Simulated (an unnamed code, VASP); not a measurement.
# TaO2 in two plane-wave programs, part 2 of 2

Aim: how closely do two programs agree when they are given the same cell, functional and k mesh? The cell is taken from a series of runs on this material, whose earlier steps may have relaxed, scaled, displaced or heated it; both programs get it as it stands.

VASP 6.6.1 and the unnamed code.

So far: Starting point; VASP: zone-centre phonons, PBE.

### Step 3. The unnamed code: zone-centre phonons, PBE

Level of this step: the unnamed code beside VASP: Kohn-Sham DFT, plane waves, PBE (unnamed code).

The unnamed code runs on its default PAW (the set named soft_2) files.

The same cell, functional, mesh and smearing now go to the unnamed code, which takes its cutoff from its data sets.

Contents of input.yaml:

```yaml
crystal:
  lattice:
    - [2.9860491268, 0.0182400401, 0.0]
    - [-1.4772282609, 2.5586128517, 0.0]
    - [0.0, 0.0, 28.7]
  atoms:
    - { symbol: Ta, position: [0.3220648593, 0.6578535874, 0.3484320557] }
    - { symbol: O, position: [0.6853413633, 0.3395072335, 0.3896684265] }
    - { symbol: O, position: [0.6853413633, 0.3395072335, 0.3071956849] }
  periodic: [true, true, false]
kpoints:
  mp_grid: { grid: [16, 16, 1] }
hamiltonian:
  xc: pbe
scf:
  occupations: { method: methfessel_paxton, width: 0.15 }
output:
  eigenvalues: true
phonons:
  method: dfpt
```

Launch:

```bash
$ dft run input.yaml --threads 8 --pin off --max-ram 14336MiB --backend cpu --events-out ev --progress --plain --runs-dir out
```

Numbers of over 12 decimals in the logs are rounded to 6 here.

Log:

```text
Warning: crystal.symmetry: narrowed to the stabiliser of the run's FFT grids — unitary ops 2 → 1. A phonons.method: dfpt run fills in the rows of the dynamical matrix that it does not solve by its symmetry operations, which is exact only for operations that map its FFT grids onto themselves: filled in by any other, the frequencies could depend on the order in which like atoms are typed, or, by more than the grids' own error, on where the crystal sits among the grids' points. Excluded: 1 operation. The run can therefore solve more perturbations, solve them on more k-points, or both, and cost more. [rest of the remark cut]
Engine: dft, aarch64-unknown-linux-gnu
Pseudopotentials: kind: paw
Pseudopotential: Ta, paw, valence charge 13, recommended cutoff 420 eV (normal), Ta.paw
Pseudopotential: O, paw, valence charge 6, recommended cutoff 420 eV (normal), O.paw
Functional definition: PBE
  parameter kappa = 0.804
  parameter beta = 0.066725
  exchange = pbe_x(kappa = kappa, mu = beta*pi^2/3)
  correlation = pbe_c(beta = beta)
Crystal: 3 atoms, lattice volume = 220.045 Å³
Basis set: ecut = 420 eV, 4183 PW (Γ), exchange–correlation on 40×40×384 points (8 copies of the dense FFT grid, shifted against one another)
Bands: 17, of which v1, the nominal top of the filled ones, is band 13 counted from 1 (12 counted from 0)
Symmetry: 2 space group operations
k-points: 130 of 256 (irreducible under 1 space group operation, time reversal used)
Non-local potential: Ta, projectors of the file, l = 0: 3, l = 1: 2, l = 2: 2, l = 3: 1
Non-local potential: O, projectors of the file, l = 0: 2, l = 1: 2, l = 2: 1
PAW form: soft (Blöchl's): semilocal exchange-correlation on the pseudo side does not see the compensation charge
PAW one-centre angular grid: Ta, 590 points (default); XC on 64 Gauss nodes
PAW one-centre angular grid: O, 110 points (default); XC on 64 Gauss nodes
Initial density: superposition of atomic densities (neutral atoms: chi_scale 0, normalization atom), corrected by the library's trained network
Initial wavefunctions: pseudopotential atomic-orbital guess
Functional: x = pbe(κ = 0.804, μ = 0.219515), c = pbe(β = 0.066725)
SCF iter   1: F=—  HF=-11069.091499 eV  |F-HF|=—  |Δ(HF+E_count)|=         —  Δρ=3.07e-3  dr2=1.11e-2  ethr=1.77e-3  ⟨swp⟩=11.7  Hψ=19103  notcnv=0
preconditioner: auto → LDOS  [metal: Δε(μ)=0.017 eV  Ē_g=11.994 eV  σ=0.150 eV  W_gap=0.09  n_scr=16 (ndim 8)  ℏωp=10.3 eV  f_vac=0.814  D(μ)=2.06/eV (n_scr^D=10)  β→1.0]
SCF iter   2: F=—  HF=-11069.093258 eV  |F-HF|=—  |Δ(HF+E_count)|=   1.76e-3  S|Δr|=    0.00e0  Δρ=7.75e-4  dr2=6.04e-4  ethr=4.44e-5  ⟨swp⟩=3.4  Hψ=6011  notcnv=0  defer=3
SCF iter   3: F=—  HF=-11069.093353 eV  |F-HF|=—  |Δ(HF+E_count)|=   9.53e-5  S|Δr|=    0.00e0  Δρ=2.29e-4  dr2=9.08e-5  ethr=2.42e-6  ⟨swp⟩=3.8  Hψ=5301  notcnv=0  defer=3
SCF iter   4: F=—  HF=-11069.093364 eV  |F-HF|=—  |Δ(HF+E_count)|=   1.11e-5  S|Δr|=    0.00e0  Δρ=5.72e-5  dr2=6.30e-6  ethr=3.63e-7  ⟨swp⟩=3.6  Hψ=4648  notcnv=0  defer=3
SCF iter   5: F=—  HF=-11069.093363 eV  |F-HF|=—  |Δ(HF+E_count)|=   1.22e-6  S|Δr|=    0.00e0  Δρ=2.31e-5  dr2=1.04e-6  ethr=2.52e-8  ⟨swp⟩=3.6  Hψ=5112  notcnv=0  defer=3
SCF iter   6: F=—  HF=-11069.093457 eV  |F-HF|=—  |Δ(HF+E_count)|=   9.45e-5  S|Δr|=    0.00e0  Δρ=5.08e-6  dr2=6.40e-8  ethr=4.17e-9  ⟨swp⟩=3.0  Hψ=4278  notcnv=0  defer=3
SCF iter   7: F=—  HF=-11069.093457 eV  |F-HF|=—  |Δ(HF+E_count)|=   1.12e-7  S|Δr|=    0.00e0  Δρ=1.70e-6  dr2=7.23e-9  ethr=2.56e-10  ⟨swp⟩=3.8  Hψ=5071  notcnv=0  defer=3
SCF iter   8: F=—  HF=-11069.093457 eV  |F-HF|=—  |Δ(HF+E_count)|=   4.60e-8  S|Δr|=    0.00e0  Δρ=3.71e-7  dr2=2.38e-10  ethr=2.89e-11  ⟨swp⟩=3.7  Hψ=4907  notcnv=0  defer=3
SCF iter   9: F=—  HF=-11069.093457 eV  |F-HF|=—  |Δ(HF+E_count)|=   3.21e-9  S|Δr|=    0.00e0  Δρ=8.92e-8  dr2=1.13e-11  ethr=1.00e-12  ⟨swp⟩=3.6  Hψ=5163  notcnv=0  defer=3
SCF iter  10: F=-11069.093457 eV  HF=-11069.093457 eV  |F-HF|=4.73e-11  |Δ(HF+E_count)|=  2.00e-10  S|Δr|=    0.00e0  Δρ=1.64e-8  dr2=2.17e-13  ethr=1.00e-12  ⟨swp⟩=15.8  Hψ=19087  notcnv=0
SCF 1 converged in 10 iterations: F = -11069.093457 eV  dr2 = 2.17e-13
  greatest PAW one-centre occupation: 0.999 electrons in one spin orbital (limit 2), on the Ta atom at site 0 (counted from 0), in its partial waves of l = 0
DFPT response loops at Γ: preconditioner auto → none (partly filled bands, converged f_vac=0.812); β = 0.50; Broyden in place of MSR1
SCF converged after 10 iterations
Stability not checked: this state was not tested for a lower state beside it, because cold or Methfessel-Paxton smearing, or corrected tetrahedra, fill the levels in a way that the test cannot read (fill_not_monotonic; see scf.lower_state_search)
Free energy (F): -11069.093457 eV
Harris-Foulkes:  -11069.093457 eV  (|F-HF|=4.73e-11)
Internal energy: -11069.091688 eV  (E = F + TS)
E sigma→0 (E₀):  -11069.093015 eV
Entropy (-TS):   -0.001769 eV (-0.590 meV/atom)
Fermi energy:    -6.689589 eV
--- Per-component energies (eV) ---
  E_band       = -644.532918
  E_kinetic    = 715.067301
  E_local      = -46155.564426  (includes V_loc(G=0)·N_el)
  E_nonlocal   = 110.086374
  E_hartree    = 22630.866092
  E_xc         = -365.532396
  E_vxc        = -391.644125  (∫ρ·V_xc dr)
  E_paw        = -8712.531792  (= ΣΔE_a)
  E_vpaw       = -184.215326  (= ΣTr[D̂ρ^β])
  E_aug_tail   = 0.005112  (compensation charges beyond the density's cutoff)
  E_ewald      = 20708.512047
  E_smearing   = -0.001769  (= −TS)
  E_closure    = 0.000000  (closes the sum)
  Σ components = -11069.093457   (vs F -11069.093457, Δ=0.00e0)
--- Band table (eV; the first three rows and the last of 130) ---
  k-point 0: bands = [... 9 lower, -10.7652, -10.0226, -9.0390, -5.0374, -3.6930, -2.9184, -2.7044, -2.6647]
  k-point 1: bands = [... 9 lower, -10.8246, -10.1266, -8.9809, -5.0823, -3.6280, -2.8194, -2.7645, -2.5818]
  k-point 2: bands = [... 9 lower, -10.9838, -10.3745, -8.8816, -5.3632, -3.3381, -2.8812, -2.4712, -2.3749]
  k-point 129: bands = [... 9 lower, -11.7012, -10.1158, -8.9328, -6.3220, -2.4003, -2.0097, -1.3457, 0.2480]
--- Phonons (Γ-DFPT): 9 representative perturbations + reference, on 130 of 256 k-points (Σ response iterations 51) ---
  ASR residual: 3.192e-5 → 0.000e0 eV/Å²; symmetrization residual: 7.070e-6 eV/Å²
  The last average, over the group as it would stand without the narrowing to the FFT grids, took up to 2.862e-6 eV/Å² of the zone centre's force constants
  ASR residual per site (eV/Å²): 1.65e-5 3.19e-5 6.56e-6
  Γ frequencies (cm⁻¹): 0.00 0.00 0.00 187.18 296.10 354.11 399.15 604.95 684.77
  non-analytic LO–TO correction: not included (Born effective charges unavailable; polar crystals: no LO–TO splitting at Γ)
```

The job ended after 75 s (8 threads of Arm Neoverse V2, shared host; peak memory 1.7 GiB).

Reading the cycles: dr2 is the Hartree energy of the density residual (eV), the measure of convergence; HF is the Harris–Foulkes estimate of the energy, which meets the free energy F at convergence.

### Step 4. Side by side

Known differences besides the potentials themselves: the unnamed code cuts the interaction across the vacuum, VASP repeats the sheet with a dipole correction (LDIPOL); the data sets hold 25 valence electrons in the unnamed code (on its default PAW (the set named soft_2) files) and 23 in VASP; the cutoff is 420 eV in the unnamed code and 600 eV in VASP. Total energies have different zeros and are not compared.

Both answers:

```csv
quantity,unnamed code,VASP,difference
frequency 1 of the sorted lists (cm⁻¹),0.0,-58.8,+58.8
```

That frequency is where the two lists differ most. Here are all the zone-centre modes by rising frequency (cm⁻¹; imaginary ones negative). Three are rigid translations and should lie at zero:

```csv
program,modes
unnamed code,"0.0, 0.0, 0.0, 187.2, 296.1, 354.1, 399.1, 605.0, 684.8"
VASP,"-58.8, -0.4, -0.2, 196.1, 299.6, 362.3, 406.0, 552.9, 687.8"
```

Not compared: the zone-centre modes one by one (VASP has an acoustic mode far from zero). Where the cell holds vacuum, a pressure given here is an average over it and none of the material.

### Step 5. Summary of results

```
difference in frequency 1 of the sorted lists (zone-centre phonons, PBE) : 59 cm⁻¹
```

**Reading.** The difference in frequency 1 of the sorted lists is 59 cm⁻¹ (zone-centre phonons, PBE). The data sets hold unlike numbers of valence electrons (25 in the unnamed code and 23 in VASP), so part of the differences may come from the potentials. What causes the difference of the zone-centre phonons, PBE pair stays open here. How closely two codes agree says nothing of how well the functional describes the real material.

### Correction: the dipole correction in a response run

The run discussed here is shown in an earlier part, not in this one.

The input of VASP's phonon run of TaO2 at PBE combines linear response (IBRION = 8) with the dipole correction (LDIPOL). VASP doesn't warn of that, but in this version the combination can spoil the modes that move atoms along the normal. The modes show it: a free slab can be moved in any direction at no cost, so three of them must be zero, yet only two lie within 10 cm⁻¹ of zero.

The rerun leaves the dipole correction out. Changes to INCAR:

```diff
-LDIPOL = .TRUE.
-IDIPOL = 3
-DIPOL = 0.5 0.5 0.348
-LVHAR = .TRUE.
-KPAR = 2
+KPAR = 8
```

KPAR shares the k points among the ranks. The runs side by side:

| run | LDIPOL |
| --- | --- |
| first run | on |
| rerun | off |
| finite displacements | on |

The modes in cm⁻¹, with imaginary ones negative and each column sorted, so that a row need not be the same vibration throughout:

| no. | first run | rerun | finite displacements | unnamed code, unchanged |
| --- | --- | --- | --- | --- |
| 1 | -58.8 | -0.4 | -2.3 | 0.0 |
| 2 | -0.4 | -0.2 | -1.3 | 0.0 |
| 3 | -0.2 | 0.0 | 0.0 | 0.0 |
| 4 | 196.1 | 196.1 | 197.9 | 187.2 |
| 5 | 299.6 | 299.5 | 299.9 | 296.1 |
| 6 | 362.3 | 362.3 | 359.2 | 354.1 |
| 7 | 406.0 | 406.2 | 406.1 | 399.1 |
| 8 | 552.9 | 603.8 | 605.9 | 605.0 |
| 9 | 687.8 | 687.0 | 686.9 | 684.8 |

Finite displacements (IBRION = 6) are an independent check, and do work with the dipole correction. Row by row, the rerun and that check differ by at most 3.1 cm⁻¹. The first run was on 2 MPI ranks of AMD EPYC 9R45 (Zen 5), shared host. The new runs used another build of VASP 6.6.1, on 8 MPI ranks of AMD EPYC (Zen 4) in a virtual machine, shared host.

Row by row, the first run and the rerun differ most at no. 1 (-58.8 against -0.4 cm⁻¹) and no. 8 (552.9 against 603.8 cm⁻¹). Row by row, the rerun and the unnamed code differ most at no. 4 (196.1 against 187.2 cm⁻¹) and no. 6 (362.3 against 354.1 cm⁻¹). The new values replace the first ones. The other numbers above are still those of the first settings.

[Lines on the potential files, build, host, timing and source positions are cut from VASP's logs without a mark.]

[Logs are printed without paths, hosts, clocks, repeated set-up lines and the standing remarks that a program may print on its own settings, such as how far it seeks lower states.]

[Hosts, paths, dates, database ids (printed as entryN), source tags and the programs' standing remarks are cut or masked in the printed files.]

[VASP runs that did not converge can be left out without a line of their own.]
